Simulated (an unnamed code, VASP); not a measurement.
# Cross-check of HfO2 between VASP and the unnamed code, part 2 of 3

Aim: how closely do two programs agree when they are given the same cell, functional and k mesh? The cell is taken from a series of runs on this material, whose earlier steps may have relaxed, scaled, displaced or heated it; both programs get it as it stands.

VASP 6.6.1 and the unnamed code.

So far: The starting structure; the unnamed code: zone-centre phonons, PBE, pair 1.

## Step 3: VASP: zone-centre phonons, PBE, pair 1

Level of this step: PBE; plane waves and PAW (Hf_pv, O) (VASP).

The same cell, functional and mesh now go to VASP, with its own data sets.

Lines of VASP's logs that name or quote its potential files are left out.

File INCAR:

```
SYSTEM = HfO2
PREC = Accurate
ENCUT = 600
EDIFF = 1E-08
NELM = 120
ISMEAR = 0
SIGMA = 0.01
LREAL = .FALSE.
ALGO = Normal
GGA = PE
NBANDS = 17
LASPH = .TRUE.
LORBIT = 11
LWAVE = .FALSE.
LCHARG = .FALSE.
ISIF = 2
LDIPOL = .TRUE.
IDIPOL = 3
DIPOL = 0.5 0.5 0.353
LVHAR = .TRUE.
IBRION = 8
GGA_COMPAT = .FALSE.
EFERMI = MIDGAP
NELMDL = -8
KPAR = 2
```

File POSCAR:

```
HfO2
1.0
    3.2523832784      0.0000000000      0.0000000000
   -1.6261916392      2.7603136111      0.0000000000
    0.0000000000      0.0000000000     28.3080000000
Hf O
1 2
Direct
    0.0000000000      0.0000000000      0.3532570298
    0.3344793864      0.6689587728      0.3880683820
    0.6655206136      0.3310412272      0.3184456776
```

File KPOINTS:

```
Automatic mesh
0
Gamma
9 9 1
0 0 0
```

Potentials, in the order of the species: Hf_pv and O (PBE family, release 64).

Run with:

```
mpirun -np 2 vasp_std
```

Numbers of over 12 decimals in the logs are rounded to 6 here.

What it wrote:

```text
[banner, memory and clock lines left out]
running    2 mpi-ranks, on    1 nodes
 distrk:  each k-point on    1 cores,    2 groups
 distr:  one band on    1 cores,    1 groups

 POSCAR found type information on POSCAR HfO
 POSCAR found :  2 types and       3 ions
 LDA part: xc-table for (Slater+PW92), standard interpolation
 POSCAR, INCAR and KPOINTS ok, starting setup
 FFT: planning ... GRIDC
 FFT: planning ... GRID_SOFT
 FFT: planning ... GRID
 WAVECAR not read
 entering main loop
       N       E                     dE             d eps       ncg     rms          rms(c)
DAV:   1     0.154624879618E+03    0.15462E+03   -0.10797E+04  1050   0.107E+03
DAV:   2    -0.131941332798E+02   -0.16782E+03   -0.16152E+03  1193   0.222E+02
DAV:   3    -0.349090711272E+02   -0.21715E+02   -0.21654E+02   988   0.851E+01
DAV:   4    -0.352905149804E+02   -0.38144E+00   -0.38045E+00  1290   0.126E+01
DAV:   5    -0.352951874752E+02   -0.46725E-02   -0.46701E-02  1122   0.130E+00
DAV:   6    -0.352953116055E+02   -0.12413E-03   -0.12411E-03  1225   0.208E-01
DAV:   7    -0.352953158451E+02   -0.42395E-05   -0.42394E-05  1180   0.364E-02
DAV:   8    -0.352953160074E+02   -0.16231E-06   -0.16227E-06  1244   0.716E-03    0.565E+01
DAV:   9    -0.300394541900E+02    0.52559E+01   -0.29706E+01   964   0.348E+01    0.483E+01
DAV:  10    -0.298992311990E+02    0.14022E+00   -0.21720E+00  1016   0.113E+01    0.201E+01
DAV:  11    -0.298356900680E+02    0.63541E-01   -0.40241E-01  1259   0.403E+00    0.254E+00
DAV:  12    -0.298288614197E+02    0.68286E-02   -0.24373E-02  1166   0.132E+00    0.219E+00
DAV:  13    -0.298277078802E+02    0.11535E-02   -0.37098E-03  1291   0.423E-01    0.524E-01
DAV:  14    -0.298278763483E+02   -0.16847E-03   -0.52393E-04  1004   0.168E-01    0.316E-01
[...]
DAV:  23    -0.298287617632E+02   -0.13556E-04   -0.38260E-07  1051   0.204E-03    0.463E-04
DAV:  24    -0.298287648719E+02   -0.31087E-05   -0.76195E-08  1153   0.908E-04    0.346E-04
DAV:  25    -0.298287662366E+02   -0.13647E-05   -0.36776E-09   988   0.268E-04    0.354E-04
DAV:  26    -0.298287667473E+02   -0.51065E-06   -0.26310E-09   852   0.189E-04    0.513E-05
DAV:  27    -0.298287669606E+02   -0.21337E-06   -0.13518E-09   808   0.128E-04    0.567E-05
DAV:  28    -0.298287669795E+02   -0.18876E-07    0.71431E-11   903   0.470E-05    0.148E-05
DAV:  29    -0.298287669913E+02   -0.11828E-07    0.11282E-10   736   0.382E-05    0.776E-06
DAV:  30    -0.298287669955E+02   -0.41975E-08    0.17326E-10   870   0.180E-05
   1 F= -.29828767E+02 E0= -.29828767E+02  d E =0.000000E+00
 Linear response reoptimize wavefunctions to high precision
DAV:   1    -0.298287669963E+02   -0.72782E-09    0.19042E-10   847   0.109E-05
DAV:   2    -0.298287669963E+02    0.36380E-11    0.18393E-10   882   0.218E-06
 Linear response DOF=           6
 Linear response progress:
  Degree of freedom:   1/  6
       N       E                     dE             d eps       ncg     rms          rms(c)
RMM:   1    -0.223212277341E+00   -0.22321E+00    0.25918E+00  1048   0.100E+01
RMM:   2    -0.217462156601E+00    0.57501E-02   -0.30152E-02  1344   0.117E+00    0.925E-01
RMM:   3    -0.216623666950E+00    0.83849E-03   -0.10538E-03  1524   0.181E-01    0.514E-01
[... 8 lines left out ...]
RMM:  12    -0.215493033438E+00   -0.24748E-07   -0.21619E-06  1902   0.216E-04    0.136E-05
RMM:  13    -0.215493044056E+00   -0.10618E-07   -0.11993E-06  1805   0.203E-04    0.204E-05
RMM:  14    -0.215493047304E+00   -0.32478E-08   -0.58346E-07  1696   0.197E-04    0.176E-05
[...]
RMM:  20    -0.214193306787E+00   -0.13037E-09   -0.33341E-07  1701   0.230E-04    0.597E-07
RMM:  21    -0.214193307443E+00   -0.65602E-09   -0.35536E-07  1705   0.229E-04    0.494E-07
RMM:  22    -0.214193306981E+00    0.46193E-09   -0.31890E-07  1633   0.229E-04    0.120E-07
RMM:  23    -0.214193306816E+00    0.16439E-09   -0.33419E-07  1620   0.229E-04    0.156E-07
RMM:  24    -0.214193306791E+00    0.25161E-10   -0.31613E-07  1628   0.229E-04    0.106E-07
RMM:  25    -0.214193306896E+00   -0.10466E-09   -0.33912E-07  1636   0.229E-04    0.126E-07
RMM:  26    -0.214193306768E+00    0.12784E-09   -0.31318E-07  1608   0.229E-04    0.523E-08
 first order change of Fermi-energy   0.63924E-03
 force on displaced ion       1 direction 2 :   0.000  -7.862  -1.030
 Linear response progress:
  Degree of freedom:   3/  6
       N       E                     dE             d eps       ncg     rms          rms(c)
RMM:   1    -0.303112338868E+00   -0.30311E+00    0.18597E+00  1136   0.910E+00
[...]
RMM:  25    -0.288041223601E+00   -0.12115E-06   -0.12282E-07  1737   0.233E-04    0.235E-06
RMM:  26    -0.288041250291E+00   -0.26690E-07   -0.67631E-08  1694   0.230E-04    0.159E-06
RMM:  27    -0.288041269069E+00   -0.18778E-07   -0.14903E-07  1698   0.230E-04    0.881E-07
RMM:  28    -0.288041301018E+00   -0.31948E-07   -0.84382E-08  1741   0.231E-04    0.371E-07
RMM:  29    -0.288041303651E+00   -0.26337E-08   -0.12539E-07  1609   0.230E-04    0.365E-07
RMM:  30    -0.288041304963E+00   -0.13117E-08   -0.11173E-07  1593   0.230E-04    0.247E-07
RMM:  31    -0.288041305049E+00   -0.85469E-10   -0.13155E-07  1577   0.230E-04    0.193E-07
RMM:  32    -0.288041305409E+00   -0.36051E-09   -0.89963E-08  1588   0.230E-04    0.174E-07
 first order change of Fermi-energy   0.19001E+00
 force on displaced ion       1 direction 3 :   0.000  -0.928 -33.761
 Linear response progress:
  Degree of freedom:   4/  6
       N       E                     dE             d eps       ncg     rms          rms(c)
RMM:   1    -0.366315725174E+00   -0.36632E+00    0.30806E-01  3225   0.390E+00
RMM:   2    -0.360347248220E+00    0.59685E-02   -0.10869E-02  2367   0.685E-01    0.854E-01
RMM:   3    -0.361712791922E+00   -0.13655E-02   -0.97119E-04  2275   0.196E-01    0.507E-01
RMM:   4    -0.364106847060E+00   -0.23941E-02   -0.83302E-04  2244   0.197E-01    0.390E-02
RMM:   5    -0.363848223687E+00    0.25862E-03   -0.50034E-05  2400   0.391E-02    0.315E-02
RMM:   6    -0.363752511206E+00    0.95712E-04   -0.38231E-06  2512   0.126E-02    0.248E-02
RMM:   7    -0.363736258865E+00    0.16252E-04   -0.44389E-07  2370   0.457E-03    0.102E-02
RMM:   8    -0.363723087250E+00    0.13172E-04   -0.12820E-07  2470   0.212E-03    0.195E-03
RMM:   9    -0.363728334034E+00   -0.52468E-05   -0.54251E-08  2672   0.842E-04    0.992E-04
RMM:  10    -0.363728750558E+00   -0.41652E-06   -0.42647E-08  2596   0.407E-04    0.365E-04
RMM:  11    -0.363728233031E+00    0.51753E-06   -0.35929E-08  2717   0.211E-04    0.446E-05
RMM:  12    -0.363728348090E+00   -0.11506E-06   -0.18880E-08  2738   0.181E-04    0.861E-06
RMM:  13    -0.363728338973E+00    0.91176E-08   -0.78290E-09  2721   0.164E-04    0.575E-06
 first order change of Fermi-energy  -0.26408E-04
 force on displaced ion       2 direction 1 :  -9.055   0.016  -0.003
 Linear response progress:
  Degree of freedom:   5/  6
       N       E                     dE             d eps       ncg     rms          rms(c)
RMM:   1    -0.365963190830E+00   -0.36596E+00    0.30752E-01  1962   0.391E+00
RMM:   2    -0.360173397547E+00    0.57898E-02   -0.10976E-02  1439   0.681E-01    0.880E-01
RMM:   3    -0.361565061278E+00   -0.13917E-02   -0.97791E-04  1389   0.194E-01    0.521E-01
[... 11 lines left out ...]
RMM:  15    -0.363603587822E+00    0.16043E-08   -0.12233E-07  1651   0.216E-04    0.174E-05
RMM:  16    -0.363603587063E+00    0.75924E-09   -0.10458E-07  1644   0.211E-04    0.121E-06
RMM:  17    -0.363603582795E+00    0.42680E-08   -0.88685E-08  1650   0.207E-04    0.121E-06
 first order change of Fermi-energy   0.45934E+00
 force on displaced ion       2 direction 2 :   0.000  -9.763  -0.386
 Linear response progress:
  Degree of freedom:   6/  6
       N       E                     dE             d eps       ncg     rms          rms(c)
RMM:   1    -0.399685570264E+00   -0.39969E+00    0.28447E-01  2096   0.394E+00
RMM:   2    -0.384638022094E+00    0.15048E-01   -0.10489E-02  1496   0.712E-01    0.772E-01
RMM:   3    -0.385169797605E+00   -0.53178E-03   -0.44114E-03  1455   0.342E-01    0.477E-01
[... 6 lines left out ...]
RMM:  10    -0.386107199319E+00   -0.72751E-05   -0.57804E-07  1541   0.233E-03    0.846E-04
RMM:  11    -0.386103016377E+00    0.41829E-05   -0.90227E-07  1662   0.244E-03    0.422E-04
RMM:  12    -0.386100055501E+00    0.29609E-05   -0.36642E-07  1678   0.134E-03    0.210E-04
RMM:  13    -0.386095458534E+00    0.45970E-05   -0.70896E-07  1693   0.895E-04    0.501E-04
RMM:  14    -0.386094539851E+00    0.91868E-06   -0.84778E-07  1654   0.326E-04    0.202E-04
[...]
RMM:  18    -0.386091394477E+00    0.62370E-06   -0.35626E-07  1705   0.276E-04    0.384E-05
RMM:  19    -0.386091344809E+00    0.49669E-07   -0.34591E-07  1701   0.196E-04    0.238E-05
RMM:  20    -0.386091381447E+00   -0.36638E-07   -0.25998E-07  1709   0.203E-04    0.699E-06
RMM:  21    -0.386091441266E+00   -0.59820E-07   -0.18633E-07  1671   0.190E-04    0.114E-05
RMM:  22    -0.386091493751E+00   -0.52485E-07   -0.12699E-07  1661   0.183E-04    0.531E-06
RMM:  23    -0.386091528638E+00   -0.34886E-07   -0.10323E-07  1622   0.177E-04    0.113E-06
RMM:  24    -0.386091550807E+00   -0.22169E-07   -0.39558E-08  1568   0.175E-04    0.922E-07
RMM:  25    -0.386091559921E+00   -0.91145E-08   -0.78754E-08  1575   0.175E-04    0.589E-07
 first order change of Fermi-energy  -0.29555E+01
 force on displaced ion       2 direction 3 :  -0.000  -0.399 -14.333
 Linear response finished
```

From OUTCAR (step 3):

```text
ion  position               nearest neighbor table
   1  0.000  0.000  0.353-   3 2.09   2 2.09   3 2.11   3 2.11   2 2.11   2 2.11
   2  0.334  0.669  0.388-   1 2.09   1 2.11   1 2.11
   3  0.666  0.331  0.318-   1 2.09   1 2.11   1 2.11

  LATTYP: Found a base centered orthorhombic cell.
 ALAT       =     3.2523832784
 B/A-ratio  =     1.6974097914
 C/A-ratio  =     8.7037712277

 Subroutine GETGRP returns: Found  4 space group operations
 (whereof  2 operations were pure point group operations)

The static configuration has the point symmetry C_1h.
 The point group associated with its full space group is C_2h.

 Found     25 irreducible k-points:

   k-points           NKPTS =     25   k-points in BZ     NKDIM =     25   number of bands    NBANDS=     17

   dimension x,y,z NGX =    28 NGY =   28 NGZ =  240
   dimension x,y,z NGXF=    56 NGYF=   56 NGZF=  480

   ENCUT  =  600.0 eV  44.10 Ry    6.64 a.u.   6.50  6.40 56.54*2*pi/ulx,y,z

   NELECT =      22.0000    total number of electrons

 k-points in reciprocal lattice and weights: Automatic mesh
   0.00000000  0.00000000  0.00000000       0.012
   0.11111111  0.00000000  0.00000000       0.049
   0.22222222  0.00000000  0.00000000       0.049
   0.33333333  0.00000000  0.00000000       0.049
   0.44444444  0.00000000  0.00000000       0.049
   0.00000000  0.11111111  0.00000000       0.025
   0.11111111  0.11111111  0.00000000       0.049
   0.22222222  0.11111111  0.00000000       0.049
   0.33333333  0.11111111  0.00000000       0.049
[...]
0.00000000  0.44444444  0.00000000       0.025
   0.11111111  0.44444444  0.00000000       0.025

 dipolmoment           0.000000      0.000000     -0.000000 electrons x Angstroem

 average (electrostatic) potential at core
       1 -47.0831       2 -79.6147       3 -79.6147

  Total       -0.4011482      1.0750678     -0.5112680      0.0000000     -0.0132590      0.0000000
  in kB       -2.5289842      6.7776185     -3.2232196      0.0000000     -0.0835898      0.0000000
  external PRESSURE =       0.3418049 kB  Pullay stress =       0.0000000 kB

  energy-cutoff  :      600.00
  volume of cell :      254.14
      direct lattice vectors                 reciprocal lattice vectors
     3.252383278  0.000000000  0.000000000     0.307466837  0.181138838  0.000000000
    -1.626191639  2.760313611  0.000000000     0.000000000  0.362277676  0.000000000
     0.000000000  0.000000000 28.308000000     0.000000000  0.000000000  0.035325703

 POSITION                                       TOTAL-FORCE (eV/Angst)
 -----------------------------------------------------------------------------------
      0.00000      0.00000     10.00000         0.000000      0.000000     -0.000000
     -0.00000      1.84654     10.98544         0.000000     -0.006619     -0.215969
      1.62619      0.91378      9.01456        -0.000000      0.006619      0.215969
 -----------------------------------------------------------------------------------
    total drift:                                0.000000      0.000000     -0.000015

 Eigenvectors and eigenvalues of the dynamical matrix
 ----------------------------------------------------

   1 f  =   16.399038 THz   103.038192 2PiTHz  547.013016 cm-1    67.820940 meV
             X         Y         Z           dx          dy          dz
      0.000000  0.000000 10.000000     0.000000   -0.000000   -0.000000
     -0.000000  1.846536 10.985440     0.000000   -0.080188   -0.702545
      1.626192  0.913778  9.014560    -0.000000    0.080188    0.702545

   2 f  =   15.412326 THz    96.838498 2PiTHz  514.099847 cm-1    63.740229 meV
             X         Y         Z           dx          dy          dz
      0.000000  0.000000 10.000000    -0.000000    0.000000    0.000000
     -0.000000  1.846536 10.985440     0.000000   -0.702545    0.080188
      1.626192  0.913778  9.014560    -0.000000    0.702545   -0.080188

   3 f  =   14.999033 THz    94.241702 2PiTHz  500.313878 cm-1    62.030987 meV
             X         Y         Z           dx          dy          dz
      0.000000  0.000000 10.000000    -0.000000   -0.000000    0.000000
     -0.000000  1.846536 10.985440     0.707107   -0.000000   -0.000000
      1.626192  0.913778  9.014560    -0.707107   -0.000000   -0.000000

   4 f  =   14.758772 THz    92.732097 2PiTHz  492.299630 cm-1    61.037348 meV
             X         Y         Z           dx          dy          dz
      0.000000  0.000000 10.000000     0.000000    0.025532    0.466283
     -0.000000  1.846536 10.985440    -0.000000   -0.043085   -0.623785
      1.626192  0.913778  9.014560     0.000000   -0.043085   -0.623785

   5 f  =    8.394866 THz    52.746499 2PiTHz  280.022591 cm-1    34.718361 meV
             X         Y         Z           dx          dy          dz
      0.000000  0.000000 10.000000     0.000000    0.388260   -0.045539
     -0.000000  1.846536 10.985440    -0.000000   -0.649852    0.035811
      1.626192  0.913778  9.014560    -0.000000   -0.649852    0.035811

   6 f  =    7.806965 THz    49.052609 2PiTHz  260.412326 cm-1    32.286999 meV
             X         Y         Z           dx          dy          dz
      0.000000  0.000000 10.000000     0.390274   -0.000000    0.000000
     -0.000000  1.846536 10.985440    -0.651032    0.000000    0.000000
      1.626192  0.913778  9.014560    -0.651032    0.000000    0.000000

   7 f/i=    0.003124 THz     0.019629 2PiTHz    0.104206 cm-1     0.012920 meV
             X         Y         Z           dx          dy          dz
      0.000000  0.000000 10.000000     0.920699   -0.000000   -0.000000
     -0.000000  1.846536 10.985440     0.275965   -0.000000   -0.000000
      1.626192  0.913778  9.014560     0.275965   -0.000000   -0.000000

   8 f/i=    0.007205 THz     0.045272 2PiTHz    0.240344 cm-1     0.029799 meV
             X         Y         Z           dx          dy          dz
      0.000000  0.000000 10.000000     0.000000    0.921185    0.001878
     -0.000000  1.846536 10.985440     0.000000    0.275149    0.000550
      1.626192  0.913778  9.014560     0.000000    0.275149    0.000550

   9 f/i=    1.279344 THz     8.038353 2PiTHz   42.674309 cm-1     5.290938 meV
             X         Y         Z           dx          dy          dz
      0.000000  0.000000 10.000000     0.000000    0.004579    0.883461
     -0.000000  1.846536 10.985440     0.000000   -0.011343    0.331073
      1.626192  0.913778  9.014560     0.000000   -0.011343    0.331073

 ELASTIC MODULI CONTR FROM IONIC RELAXATION (kBar)
 Direction    XX          YY          ZZ          XY          YZ          ZX
 --------------------------------------------------------------------------------
 XX        -132.6609   -106.6257   -164.7912      0.0000     45.0808     -0.0000
 YY        -106.6257   -152.9326   -171.2967     -0.0000    -66.5891      0.0000
 ZZ        -164.7912   -171.2967   -227.1486      0.0000     -3.4106     -0.0000
 XY           0.0000     -0.0000      0.0000     -9.8717     -0.0000     43.5035
 YZ          45.0808    -66.5891     -3.4106     -0.0000   -172.5722      0.0000
 ZX          -0.0000      0.0000     -0.0000     43.5035      0.0000   -191.7150
 --------------------------------------------------------------------------------

 vacuum level on the upper side and lower side of the slab         1.442         1.442
```

The gap is read on the k-mesh alone, so it is an upper bound where the band edges lie off the mesh. Energies printed during the response cycles are not total energies of the cell. Harder data sets than Hf_pv exist (the GW ones), and pressures, volumes and forces can shift noticeably with them.

## Step 4: Differences

Known differences besides the potentials themselves: fixed occupations in the unnamed code, narrow Gaussian smearing in VASP; the unnamed code cuts the interaction across the vacuum, VASP repeats the sheet with a dipole correction (LDIPOL); the data sets hold 38 valence electrons in the unnamed code (on its PAW soft_1 files) and 22 in VASP; the cutoff is 420 eV in the unnamed code and 600 eV in VASP. Total energies have different zeros and are not compared.

Compared:

```csv
quantity,unnamed code,VASP,difference
frequency 1 of the sorted lists (cm⁻¹),0.0,-42.7,+42.7
```

That frequency is where the two lists differ most. Here are all the zone-centre modes by rising frequency (cm⁻¹; imaginary ones negative). Three are rigid translations and should lie at zero:

| program | modes |
| --- | --- |
| unnamed code | 0.0, 0.0, 0.0, 262.6, 281.4, 504.3, 517.2, 533.7, 547.5 |
| VASP | -42.7, -0.2, -0.1, 260.4, 280.0, 492.3, 500.3, 514.1, 547.0 |

Not compared: the zone-centre modes one by one (VASP has an acoustic mode far from zero). Where the cell holds vacuum, a pressure given here is an average over it and none of the material.

## Step 5: What the set-up changes

Further runs change the set-up of one program: the unnamed code's method, potentials or start, or VASP's data sets, cutoff or form of LDA. The table gives that difference for each run.

```
                                run  frequency 1 of the sorted lists (cm⁻¹)
                           as above                                      43
VASP with the data sets Hf_sv and O                                     239
```

## Going back: the dipole correction in a response run

The input of VASP's phonon run in step 3 combines linear response (IBRION = 8) with the dipole correction (LDIPOL). VASP doesn't warn of that, but in this version the combination can spoil the modes that move atoms along the normal. The modes show it: a free slab can be moved in any direction at no cost, so three of them must be zero, yet only two lie within 10 cm⁻¹ of zero.

The rerun leaves the dipole correction out. Changes to INCAR:

```diff
-LDIPOL = .TRUE.
-IDIPOL = 3
-DIPOL = 0.5 0.5 0.353
-LVHAR = .TRUE.
-KPAR = 2
+KPAR = 4
```

KPAR shares the k points among the ranks. The runs side by side:

| run | LDIPOL |
| --- | --- |
| first run | on |
| rerun | off |
| finite displacements | on |

The modes in cm⁻¹, with imaginary ones negative and each column sorted, so that a row need not be the same vibration throughout:

| no. | first run | rerun | finite displacements | unnamed code, unchanged |
| --- | --- | --- | --- | --- |
| 1 | -42.7 | -0.3 | -0.1 | 0.0 |
| 2 | -0.2 | -0.1 | 0.0 | 0.0 |
| 3 | -0.1 | 0.0 | 0.0 | 0.0 |
| 4 | 260.4 | 260.4 | 260.5 | 262.6 |
| 5 | 280.0 | 280.3 | 280.1 | 281.4 |
| 6 | 492.3 | 500.3 | 500.2 | 504.3 |
| 7 | 500.3 | 514.1 | 513.9 | 517.2 |
| 8 | 514.1 | 528.5 | 534.7 | 533.7 |
| 9 | 547.0 | 545.7 | 545.8 | 547.5 |

Finite displacements (IBRION = 6) are an independent check, and do work with the dipole correction. Row by row, the rerun and that check differ by at most 6.2 cm⁻¹. The first run was on 2 MPI ranks of Intel Xeon 6975P-C (Granite Rapids), shared host. The new runs used another build of VASP 6.6.1, on 4 MPI ranks of AMD EPYC (Zen 3) in a virtual machine, shared host.

The same test was made on these other runs of the study (modes are numbered from the lowest):

| run | quantity | first | rerun |
| --- | --- | --- | --- |
| PBE phonon run, Hf_sv + O | mode 1 (cm⁻¹) | -239.2 | -0.3 |
|  | mode 6 (cm⁻¹) | 401.3 | 503.3 |

The run with the data sets Hf_sv and O had the dipole correction on too, so the difference in frequency given for it above doesn't measure what the data sets change. Row by row, its rerun and the unnamed code differ most at no. 4 (269.7 against 262.6 cm⁻¹) and no. 5 (289.1 against 281.4 cm⁻¹).

Row by row, the first run and the rerun differ most at no. 1 (-42.7 against -0.3 cm⁻¹), no. 7 (500.3 against 514.1 cm⁻¹) and no. 8 (514.1 against 528.5 cm⁻¹). Row by row, the rerun and the unnamed code differ by at most 5.2 cm⁻¹. The new values replace the first ones. Whatever else rests on the first run is still printed as it gave it, and may be off too.

(Part 2 of 3 ends here.)

[Lines on the potential files, build, host, timing and source positions are cut from VASP's logs without a mark.]

[Logs are printed without paths, hosts, clocks, repeated set-up lines and the standing remarks that a program may print on its own settings, such as how far it seeks lower states.]

[Hosts, paths, dates, database ids (printed as entryN), source tags and the programs' standing remarks are cut or masked in the printed files.]

[VASP runs that did not converge can be left out without a line of their own.]
